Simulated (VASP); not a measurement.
SbW2:

```
Sb W
1.0
     0.00000    3.13301    3.13301
     3.13301    0.00000    3.13301
     3.13301    3.13301    0.00000
Sb W
1 2
Direct
  0.50000 0.50000 0.50000
  0.25000 0.25000 0.25000
  0.75000 0.75000 0.75000
```

The cell comes from a database or a generator and needn't be the stable form of this composition.

Base run:

- Program: VASP 6.6.1
- Functional: PBE
- Potentials or basis: VASP PAW PBE potentials, recommended
- Cutoff: 520 eV
- k mesh: 7 × 7 × 7
- Occupations: fermi-dirac, width 0.05 eV
- Spin: no spin polarisation

Its results: pressure 0.2 GPa.

Question: The run is repeated on the same cell with these changes: functional from PBE to r2SCAN; occupations from fermi-dirac, width 0.05 eV to fermi-dirac, width 0.02 eV. What comes out?

Answer: Pressure -2.7 GPa.

Several settings changed at once, so the effect can't be laid on one alone.

Caveats: the PAW data sets were made with another functional, which shifts forces and pressure a little (some runs).

Timing: of two timed runs behind this (inputs of 3 atoms), the shorter needed 15 s of wall time and the longer 82 s, on one MPI rank of Intel Xeon 6975P-C (Granite Rapids). Among them: PBE single point, 15 s. Launch command: `mpirun -np 1 vasp_std > vasp.out`. The hosts were shared with other jobs.

A closer look at the VASP input:

The output of one of the VASP runs behind these results (SbW2, r2SCAN, 7×7×7 mesh) holds a warning:

```
Your highest band is occupied at some k-points! Unless you are
performing a calculation for an insulator or semiconductor, without
unoccupied bands, you have included TOO FEW BANDS!! Please increase
the parameter NBANDS in file INCAR to ensure that the highest band
is unoccupied at all k-points. It is always recommended to include
a few unoccupied bands to accelerate the convergence of
molecular-dynamics runs (even for insulators or semiconductors),
since the presence of unoccupied bands improves wavefunction
prediction and helps to suppress 'band-crossings'.
```

With 20 bands the highest one wasn't always empty. A run without an empty band can't tell whether further states should be occupied, and if they should, its results are off.

The run was repeated with this line in the INCAR, and nothing else changed:

```
NBANDS = 28
```

The warning no longer appears.

|  | first run | second run |
| --- | --- | --- |
| pressure (GPa) | -2.73 | -2.73 |

Here the values hardly move, which could only be known by checking.

Both runs used VASP 6.6.1, the later one in a build with local bug fixes. The second took 173 s on one core of an Intel Xeon 6975P-C, on a shared host.
